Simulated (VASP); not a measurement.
# GW on PbSe (Clausthalite): a test of the settings, part 2 of 2

How far does the GW correction to the gap of PbSe (Clausthalite) depend on the settings? The starting structure is a measured crystal structure from the Crystallography Open Database. Cell and atoms stay as given.

VASP 6.6.1.

Results so far: G0W0 (response cutoff 100 eV, 3×3×3 mesh) 3.32 eV; G0W0 (response cutoff 160 eV, 3×3×3 mesh) 3.36 eV.

## Step 4: G0W0 (response cutoff 240 eV, 3×3×3 mesh)

Level of this step: G0W0 on LDA; plane waves and PAW (Pb_d_GW, Se_GW) (VASP).

It reads the orbitals and their derivatives (WAVECAR and WAVEDER) of a run with the empty bands, which follows a ground-state run; neither is shown.

Contents of INCAR:

```
SYSTEM = PbSe
PREC = Accurate
ENCUT = 300
ISMEAR = 0
SIGMA = 0.01
LREAL = .FALSE.
GGA = CA
NBANDS = 488
ALGO = EVGW0
NELMGW = 1
ENCUTGW = 240
NOMEGA = 40
PRECFOCK = Fast
NBANDSGW = 20
LWAVE = .FALSE.
LCHARG = .FALSE.
```

Contents of POSCAR:

```
PbSe
1.0
    0.0000000000      3.0606500000      3.0606500000
    3.0606500000      0.0000000000      3.0606500000
    3.0606500000      3.0606500000      0.0000000000
Pb Se
1 1
Direct
    0.0000000000      0.0000000000      0.0000000000
    0.5000000000      0.5000000000      0.5000000000
```

Contents of KPOINTS:

```
Automatic mesh
0
Gamma
3 3 3
0 0 0
```

PAW data sets: Pb_d_GW and Se_GW (LDA family, release 64).

Started as:

```console
$ mpirun -np 4 vasp_std
```

What it wrote:

```text
[banner, memory and clock lines left out]
running    4 mpi-ranks, on    1 nodes
[...]
|                                                                             |
|           W    W    AA    RRRRR   N    N  II  N    N   GGGG   !!!           |
|           W    W   A  A   R    R  NN   N  II  NN   N  G    G  !!!           |
|           W    W  A    A  R    R  N N  N  II  N N  N  G       !!!           |
|           W WW W  AAAAAA  RRRRR   N  N N  II  N  N N  G  GGG   !            |
|           WW  WW  A    A  R   R   N   NN  II  N   NN  G    G                |
|           W    W  A    A  R    R  N    N  II  N    N   GGGG   !!!           |
|                                                                             |
|     The default for ENCUTGWSOFT is different in this version of VASP.       |
|     please manually set ENCUTGWSOFT =240 in the INCAR file.                 |
|                                                                             |

 LDA part: xc-table for (Slater(with rela. corr.)+CA(PZ))
[...]
min. memory requirement per mpi rank    325.8 MB, per node   1303.3 MB

 allocating  10 responsefunctions rank=   532
 shmem allocating  40 responsefunctions rank=   532
 response function shared by NCSHMEM nodes    1
 Doing           10  frequencies on each core in blocks of           40
NQ=   1    0.0000    0.0000    0.0000,
|.........|.........|.........|.........|.........|.........|.........|.........
 performed        361000 updates of chi_q(r,r)
[... 10 lines left out ...]
|.........|.........|.........|.........|.........|.........|.........|.........
 performed       2518000 updates of chi_q(r,r)
 total number of BLAS operations       4860.93 Gflops
 resolving degeneracies of screened two electron integrals

 calculate QP shifts <psi_nk| G(iteration)W_0 |psi_nk>: iteration 1
 entering main loop
[key lines of the parts left out:]
E-fermi :   3.3063
```

Elapsed: 2.3 min, on 4 MPI ranks of AMD EPYC 7R43, shared host; peak memory 1.5 GiB.

Parts of OUTCAR (step 4):

```text
 QP shifts <psi_nk| G(iteration)W_0 |psi_nk>: iteration 1
 for sc-GW calculations column KS-energies equals QP-energies in previous step
 and V_xc(KS)=  KS-energies - (<T + V_ion + V_H > + <T+V_H+V_ion>^1  + <V_x>^1)
 k-point   1 :       0.0000    0.0000    0.0000
  band No.  KS-energies  QP-energies   sigma(KS)   V_xc(KS)     V^pw_x(r,r')   Z            occupation Imag(sigma)
    ...
      8      -3.3528      -5.2250     -14.8640     -12.6216     -16.0985       0.8349       2.0000       0.9241
      9       1.1525      -0.0508     -13.2245     -11.7650     -14.3520       0.8244       2.0000       0.7088
     10       1.1525      -0.0508     -13.2245     -11.7650     -14.3520       0.8244       2.0000       0.7088
     11       1.1525      -0.0508     -13.2245     -11.7650     -14.3520       0.8244       2.0000       0.7088
     12       7.6405       8.2460      -9.8485     -10.5568      -5.8578       0.8549       0.0000      -0.9324
     13       7.6405       8.2460      -9.8485     -10.5568      -5.8578       0.8549       0.0000      -0.9324
     14       7.6405       8.2460      -9.8485     -10.5568      -5.8578       0.8549       0.0000      -0.9324
     15       9.5256      10.0895      -7.8175      -8.4739      -4.0410       0.8591       0.0000      -0.8201
    ...

[... 1 part as in an earlier step ...]

[... 2 further parts left out ...]
[key lines of the parts left out:]
E-fermi :   3.3063
```

G0W0 (response cutoff 240 eV, 3×3×3 mesh): the quasiparticle gap on this mesh is 3.379 eV, +1.418 eV from the LDA gap on the same points, with 488 bands.

## Step 5: GW0 with iterated eigenvalues (response cutoff 160 eV, 3×3×3 mesh)

It reads the orbitals and their derivatives (WAVECAR and WAVEDER) of a run with the empty bands, which follows a ground-state run; neither is shown.

INCAR, as its differences from that of step 4:

```diff
@@ -7,6 +7,6 @@
 GGA = CA
-NBANDS = 488
+NBANDS = 264
 ALGO = EVGW0
-NELMGW = 1
-ENCUTGW = 240
+NELMGW = 4
+ENCUTGW = 160
 NOMEGA = 40
```

POSCAR is that of step 4.

KPOINTS is that of step 4.

Started as:

```console
$ mpirun -np 4 vasp_std
```

What it wrote:

```text
[banner, memory and clock lines left out]
running    4 mpi-ranks, on    1 nodes
[...]
|                                                                             |
|           W    W    AA    RRRRR   N    N  II  N    N   GGGG   !!!           |
|           W    W   A  A   R    R  NN   N  II  NN   N  G    G  !!!           |
|           W    W  A    A  R    R  N N  N  II  N N  N  G       !!!           |
|           W WW W  AAAAAA  RRRRR   N  N N  II  N  N N  G  GGG   !            |
|           WW  WW  A    A  R   R   N   NN  II  N   NN  G    G                |
|           W    W  A    A  R    R  N    N  II  N    N   GGGG   !!!           |
|                                                                             |
|     The default for ENCUTGWSOFT is different in this version of VASP.       |
|     please manually set ENCUTGWSOFT =160 in the INCAR file.                 |
|                                                                             |

 LDA part: xc-table for (Slater(with rela. corr.)+CA(PZ))
[...]
total number of BLAS operations        103.32 Gflops
NQ=   2    0.3333    0.0000    0.0000,
|.........|.........|.........|.........|.........|.........|.........|.........
 performed        585000 updates of chi_q(r,r)
 total number of BLAS operations        309.45 Gflops
NQ=   3    0.3333    0.3333    0.0000,
|.........|.........|.........|.........|.........|.........|.........|.........
 performed        935000 updates of chi_q(r,r)
 total number of BLAS operations        508.09 Gflops
NQ=   4   -0.3333    0.3333    0.0000,
|.........|.........|.........|.........|.........|.........|.........|.........
 performed       1349000 updates of chi_q(r,r)
 total number of BLAS operations        746.13 Gflops
 resolving degeneracies of screened two electron integrals

 calculate QP shifts <psi_nk| G(iteration)W_0 |psi_nk>: iteration 1
 allocating  10 responsefunctions rank=   268
 shmem allocating  40 responsefunctions rank=   268
 response function shared by NCSHMEM nodes    1
 Doing           10  frequencies on each core in blocks of           40
NQ=   1    0.0000    0.0000    0.0000,
 ERROR in DETERMINE_SLOT_INTER_WEIGHT: the frequency range is not sufficient
   315.140044567490        315.0945
Abort(1) on node <host> (rank 3 in comm 0): application called MPI_Abort(MPI_COMM_WORLD, 1) - process 3
[key lines of the parts left out:]
E-fermi :   3.3063
```

Wall time 72 s (4 MPI ranks).

VASP stopped with this message: “ERROR in DETERMINE_SLOT_INTER_WEIGHT: the frequency range is not sufficient”.

## Step 6: G0W0 (response cutoff 100 eV, 4×4×4 mesh)

It reads the orbitals and their derivatives (WAVECAR and WAVEDER) of a run with the empty bands, which follows a ground-state run; neither is shown.

INCAR, as its differences from that of step 5:

```diff
@@ -7,6 +7,6 @@
 GGA = CA
-NBANDS = 264
+NBANDS = 132
 ALGO = EVGW0
-NELMGW = 4
-ENCUTGW = 160
+NELMGW = 1
+ENCUTGW = 100
 NOMEGA = 40
```

POSCAR is that of step 5.

Contents of KPOINTS:

```
Automatic mesh
0
Gamma
4 4 4
0 0 0
```

Started as:

```console
$ mpirun -np 4 vasp_std
```

What it wrote:

```text
[banner, memory and clock lines left out]
running    4 mpi-ranks, on    1 nodes
[...]
[... a notice as in an earlier step ...]

 LDA part: xc-table for (Slater(with rela. corr.)+CA(PZ))
 , standard interpolation
 found WAVECAR, reading the header
 POSCAR, INCAR and KPOINTS ok, starting setup
[...]
reading WAVECAR
 the WAVECAR file was read successfully
 initial charge from wavefunction
 available memory per node:     68.12 GB, setting MAXMEM to     69757

 The Fermi energy was updated, please check that it is located mid-gap
 values below the HOMO (VB) or above the LUMO (CB) will cause erroneous energies
 E-fermi :   3.1284

 calculate exact exchange contribution
 the WAVEDER file was read successfully
 [... a notice as in an earlier step ...]

energies w=
    0.000    0.000    2.364    0.000    4.715    0.000    7.042    0.000
    9.335    0.000   11.587    0.000   13.794    0.000   15.955    0.000
   18.069    0.000   20.141    0.000   22.176    0.000   24.180    0.000
[...]
total number of BLAS operations        140.14 Gflops
NQ=   4    0.2500    0.2500    0.0000,
|.........|.........|.........|.........|.........|.........|.........|.........
[... 15 lines left out ...]
|.........|.........|.........|.........|.........|.........|.........|.........
 performed       2864000 updates of chi_q(r,r)
 total number of BLAS operations        390.94 Gflops
 resolving degeneracies of screened two electron integrals

 calculate QP shifts <psi_nk| G(iteration)W_0 |psi_nk>: iteration 1
 entering main loop
```

The job ended after 68 s (4 MPI ranks; peak memory 0.58 GiB; 4.4 min of CPU time).

From OUTCAR (step 6):

```text
 QP shifts <psi_nk| G(iteration)W_0 |psi_nk>: iteration 1
 for sc-GW calculations column KS-energies equals QP-energies in previous step
 and V_xc(KS)=  KS-energies - (<T + V_ion + V_H > + <T+V_H+V_ion>^1  + <V_x>^1)
 k-point   1 :       0.0000    0.0000    0.0000
  band No.  KS-energies  QP-energies   sigma(KS)   V_xc(KS)     V^pw_x(r,r')   Z            occupation Imag(sigma)
    ...
      8      -3.3375      -4.6444     -14.1971     -12.6256     -15.8919       0.8316       2.0000       0.8911
      9       1.1785       0.4757     -12.6194     -11.7642     -14.2003       0.8218       2.0000       0.7014
     10       1.1785       0.4757     -12.6194     -11.7642     -14.2003       0.8218       2.0000       0.7014
     11       1.1785       0.4757     -12.6194     -11.7642     -14.2003       0.8218       2.0000       0.7014
     12       7.6467       8.3293      -9.7455     -10.5482      -6.0023       0.8503       0.0000      -0.9030
     13       7.6467       8.3293      -9.7455     -10.5482      -6.0023       0.8503       0.0000      -0.9030
     14       7.6467       8.3293      -9.7455     -10.5482      -6.0023       0.8503       0.0000      -0.9030
     15       9.5321      10.0265      -7.8838      -8.4654      -4.0421       0.8499       0.0000      -0.8321
    ...

[... 1 part as in an earlier step ...]

[... 2 further parts left out ...]
[key lines of the parts left out:]
E-fermi :   3.1284
```

G0W0 (response cutoff 100 eV, 4×4×4 mesh): the quasiparticle gap on this mesh is 1.245 eV, +1.089 eV from the LDA gap on the same points, with 132 bands.

## Step 7: G0W0 (response cutoff 100 eV, 3×3×3 mesh, 9 empty bands)

It reads the orbitals and their derivatives (WAVECAR and WAVEDER) of a run with the empty bands, which follows a ground-state run; neither is shown.

INCAR, as its differences from that of step 6:

```diff
@@ -7,3 +7,3 @@
 GGA = CA
-NBANDS = 132
+NBANDS = 20
 ALGO = EVGW0
```

POSCAR is that of step 6.

Contents of KPOINTS:

```
Automatic mesh
0
Gamma
3 3 3
0 0 0
```

Started as:

```console
$ mpirun -np 4 vasp_std
```

What it wrote:

```text
[banner, memory and clock lines left out]
running    4 mpi-ranks, on    1 nodes
[...]
[... a notice as in an earlier step ...]

 LDA part: xc-table for (Slater(with rela. corr.)+CA(PZ))
 , standard interpolation
 found WAVECAR, reading the header
 POSCAR, INCAR and KPOINTS ok, starting setup
[...]
reading WAVECAR
 the WAVECAR file was read successfully
 initial charge from wavefunction
 available memory per node:    118.60 GB, setting MAXMEM to    121444

 The Fermi energy was updated, please check that it is located mid-gap
 values below the HOMO (VB) or above the LUMO (CB) will cause erroneous energies
 E-fermi :   3.3063

 calculate exact exchange contribution
 the WAVEDER file was read successfully
 [... a notice as in an earlier step ...]

energies w=
    0.000    0.000    2.247    0.000    4.483    0.000    6.698    0.000
    8.884    0.000   11.033    0.000   13.141    0.000   15.207    0.000
   17.232    0.000   19.216    0.000   21.165    0.000   23.082    0.000
[...]
min. memory requirement per mpi rank     68.0 MB, per node    271.9 MB

 allocating  10 responsefunctions rank=   140
 shmem allocating  40 responsefunctions rank=   140
 response function shared by NCSHMEM nodes    1
 Doing           10  frequencies on each core in blocks of           40
NQ=   1    0.0000    0.0000    0.0000,
|.........|.........|.........|.........|.........|.........|.........|.........
 performed          8000 updates of chi_q(r,r)
[... 5 lines left out ...]
NQ=   3    0.3333    0.3333    0.0000,
|.........|.........|.........|.........|.........|.........|.........|.........
 performed         51000 updates of chi_q(r,r)
 total number of BLAS operations          7.64 Gflops
NQ=   4   -0.3333    0.3333    0.0000,
|.........|.........|.........|.........|.........|.........|.........|.........
 performed         76000 updates of chi_q(r,r)
 total number of BLAS operations         10.86 Gflops
 resolving degeneracies of screened two electron integrals

 calculate QP shifts <psi_nk| G(iteration)W_0 |psi_nk>: iteration 1
 entering main loop
```

Run time: 7.6 s. Hardware: 4 MPI ranks; peak memory 0.41 GiB; 27 s of CPU time.

Parts of OUTCAR (step 7):

```text
 QP shifts <psi_nk| G(iteration)W_0 |psi_nk>: iteration 1
 for sc-GW calculations column KS-energies equals QP-energies in previous step
 and V_xc(KS)=  KS-energies - (<T + V_ion + V_H > + <T+V_H+V_ion>^1  + <V_x>^1)
 k-point   1 :       0.0000    0.0000    0.0000
  band No.  KS-energies  QP-energies   sigma(KS)   V_xc(KS)     V^pw_x(r,r')   Z            occupation Imag(sigma)
    ...
      8      -3.3528      -4.0352     -13.4310     -12.6216     -16.0985       0.8431       2.0000       1.0629
      9       1.1525       1.0625     -11.8726     -11.7650     -14.3520       0.8373       2.0000       0.8335
     10       1.1525       1.0625     -11.8726     -11.7650     -14.3520       0.8373       2.0000       0.8335
     11       1.1525       1.0625     -11.8726     -11.7650     -14.3520       0.8373       2.0000       0.8335
     12       7.6405       9.8222      -8.0780     -10.5568      -5.8578       0.8802       0.0000      -0.8786
     13       7.6405       9.8222      -8.0780     -10.5568      -5.8578       0.8802       0.0000      -0.8786
     14       7.6405       9.8222      -8.0780     -10.5568      -5.8578       0.8802       0.0000      -0.8786
     15       9.5256      11.4756      -6.2624      -8.4739      -4.0410       0.8818       0.0000      -0.7425
    ...

[... 1 part as in an earlier step ...]

[... 2 further parts left out ...]
[key lines of the parts left out:]
E-fermi :   3.3063
```

G0W0 (response cutoff 100 eV, 3×3×3 mesh, 9 empty bands): the quasiparticle gap on this mesh is 3.403 eV, +1.442 eV from the LDA gap on the same points, with 20 bands.

## Step 8: The runs compared

```tsv
run	ended	LDA gap on the mesh (eV)	GW gap (eV)	correction (eV)	bands
G0W0 (response cutoff 100 eV, 3×3×3 mesh)	finished	1.961	3.325	1.363	132
G0W0 (response cutoff 160 eV, 3×3×3 mesh)	finished	1.961	3.357	1.396	264
G0W0 (response cutoff 240 eV, 3×3×3 mesh)	finished	1.961	3.379	1.418	488
GW0 with iterated eigenvalues (response cutoff 160 eV, 3×3×3 mesh)	stopped by VASP	-	-	-	264
G0W0 (response cutoff 100 eV, 4×4×4 mesh)	finished	0.157	1.245	1.089	132
G0W0 (response cutoff 100 eV, 3×3×3 mesh, 9 empty bands)	finished	1.961	3.403	1.442	20
```

## Step 9: What came out

| Quantity | Value |
| --- | --- |
| gap, G0W0 (response cutoff 100 eV, 3×3×3 mesh) | 3.325 eV |
| gap, G0W0 (response cutoff 160 eV, 3×3×3 mesh) | 3.357 eV |
| gap, G0W0 (response cutoff 240 eV, 3×3×3 mesh) | 3.379 eV |
| gap, G0W0 (response cutoff 100 eV, 4×4×4 mesh) | 1.245 eV |
| gap, G0W0 (response cutoff 100 eV, 3×3×3 mesh, 9 empty bands) | 3.403 eV |

**Reading.** The correction to the LDA gap of PbSe (Clausthalite) is +1.363 eV at a response cutoff of 100 eV, +1.396 eV at a response cutoff of 160 eV, +1.418 eV at a response cutoff of 240 eV. The number of bands rises with the cutoff. On a 4×4×4 mesh in place of 3×3×3 the correction is +1.089 eV against +1.363 eV. The LDA gap lies between other k-points on the two meshes (0.5000 0.0000 0.0000 to 0.5000 0.0000 0.0000 against 0.3333 0.0000 0.0000 to 0.3333 0.0000 0.0000), so the two corrections belong to different transitions. With 9 empty bands alone, a slip made on purpose, the correction is +1.442 eV against +1.363 eV. Errors of the two band edges can cancel in a gap, so a value close to the better runs would prove nothing. VASP warns in its log that the frequency grid doesn't suit these quasiparticle energies and asks for more k-points, so these gaps are no firm results. Spin-orbit coupling is left out, which with elements this heavy can change the gap by tenths of an eV or more. From a response cutoff of 160 to 240 eV the correction still moves by +0.022 eV, so cutoff and bands aren't shown to be converged. The LDA gap along the bands, from another run on this structure, is 0.163 eV. On the 3×3×3 mesh it is 1.961 eV, so this mesh misses the band edges. On the 4×4×4 mesh it is 0.157 eV, so this mesh comes close to the edges. No result to use came from GW0 with iterated eigenvalues (response cutoff 160 eV, 3×3×3 mesh). Further runs on this material are not shown.

## Going back to the frequency grid

The log of the run of step 4 flags a fault:

```text
 -----------------------------------------------------------------------------
|                                                                             |
|           W    W    AA    RRRRR   N    N  II  N    N   GGGG   !!!           |
|           W    W   A  A   R    R  NN   N  II  NN   N  G    G  !!!           |
|           W    W  A    A  R    R  N N  N  II  N N  N  G       !!!           |
|           W WW W  AAAAAA  RRRRR   N  N N  II  N  N N  G  GGG   !            |
|           WW  WW  A    A  R   R   N   NN  II  N   NN  G    G                |
|           W    W  A    A  R    R  N    N  II  N    N   GGGG   !!!           |
|                                                                             |
|     Automatic setting of frequency mesh for GW failed. Frequency mesh       |
|     properly not suitable for determining QP energies. Consider             |
|     increasing number of kpoints.                                           |
|                                                                             |
 -----------------------------------------------------------------------------
```

NOMEGA = 40 has to cover frequencies up to 406 eV, and near 10 eV its points are 2.31 eV apart. Its first step, 2.43 eV, is too large beside a starting gap of 1.96 eV. The warning suggests more k points, but the grid itself can be refined on the same mesh. Unless CSHIFT is set, fewer frequencies also mean a wider broadening of the response, and a wide broadening shifts the quasiparticle levels.

The cure is more frequencies, with the end of the grid's dense part (OMEGAMAX) set by hand. CSHIFT is fixed as well, or the broadening would change with every grid. After a fresh ground state and empty bands, the GW step runs with these changes:

```diff
-NOMEGA = 40
+NOMEGA = 384
+MAXMEM = 1400
+OMEGAMAX = 30
+CSHIFT = 0.2
```

MAXMEM only caps each rank's memory. Started by `mpirun -np 8 vasp_std`, it gives these band edges in OUTCAR:

```text
 k-point   2 :       0.3333    0.0000    0.0000
  band No.  KS-energies  QP-energies   sigma(KS)   V_xc(KS)     V^pw_x(r,r')   Z            occupation Imag(sigma)
    ...
     11       2.3257       1.6529     -12.3818     -11.4826     -12.8632       0.7483       2.0000       0.0149
     12       4.2870       4.1393     -10.3594     -10.1651      -6.7701       0.7605       0.0000      -0.0416
```

The series that tests it:

| run | NOMEGA | OMEGAMAX (eV) | CSHIFT (eV) | spacing near 10 eV (eV) | grid warning | gap (eV) | wall time |
| --- | --- | --- | --- | --- | --- | --- | --- |
| first run | 40 | default | default | 2.31 | yes | 3.379 | 2.3 min |
| the same again | 40 | default | default | 2.31 | yes | 3.379 | 70 s |
| test | 192 | 30 | 0.4 | 0.31 | no | 2.498 | 99 s |
| test | 192 | 30 | 0.2 | 0.31 | no | 2.494 | 1.9 min |
| rerun | 384 | 30 | 0.2 | 0.15 | no | 2.486 | 2.9 min |

Doubling the grid from 192 to 384 points moves the gap by 7 meV, and the warning is gone. Halving the broadening from 0.4 to 0.2 eV moves it by 5 meV. The rerun is thus converged in the frequency integration to about 0.02 eV. Differences are taken before rounding. The first run was on 4 MPI ranks of AMD EPYC 7R43 (Zen 3), shared host. The new runs used another build of VASP 6.6.1, on 8 MPI ranks of AMD EPYC (Zen 4) in a virtual machine, shared host.

Each of these GW runs was repeated in this way:

| run | first gap (eV) | rerun (eV) | change (eV) | NOMEGA | last doubling (eV) | wall time, on various hosts |
| --- | --- | --- | --- | --- | --- | --- |
| G0W0 on LDA, 20 bands, ENCUTGW 100 eV, 3×3×3 mesh (step 7) | 3.403 | 2.465 | -0.938 | 40 → 384 | +0.003 | 7.6 s (4 ranks) → 19 s (4 ranks) |
| G0W0 on LDA, 132 bands, ENCUTGW 100 eV, 3×3×3 mesh | 3.325 | 2.432 | -0.893 | 40 → 384 | -0.003 | 18 s (4 ranks) → 23 s (4 ranks) |
| G0W0 on LDA, 264 bands, ENCUTGW 160 eV, 3×3×3 mesh | 3.357 | 2.466 | -0.891 | 40 → 384 | -0.002 | 38 s (4 ranks) → 2.1 min (8 ranks) |
| G0W0 on LDA, 488 bands, ENCUTGW 240 eV, 3×3×3 mesh (step 4) | 3.379 | 2.486 | -0.893 | 40 → 384 | -0.007 | 2.3 min (4 ranks) → 2.9 min (8 ranks) |
| G0W0 on LDA, 132 bands, ENCUTGW 100 eV, 4×4×4 mesh (step 6) | 1.245 | 0.473 | -0.772 | 40 → 768 | -0.002 | 68 s (4 ranks) → 60 s (6 ranks) |

The coarse grids put every gap too high, by 0.77 to 0.94 eV. The reruns' values replace them. The error isn't the same in every run: differences between these gaps change by up to 0.17 eV, so comparisons between the runs should be read from the reruns too. Anything else that rests on VASP's first quasiparticle levels still carries the first grid's error. The reruns keep the bands, response cutoff and k mesh of the first, so they say nothing about convergence in those.

[Lines on the potential files, build, host, timing and source positions are cut from VASP's logs without a mark.]

[Logs are printed without paths, hosts, clocks, repeated set-up lines and the standing remarks that a program may print on its own settings, such as how far it seeks lower states.]

[Hosts, paths, dates, database ids (printed as entryN), source tags and the programs' standing remarks are cut or masked in the printed files.]
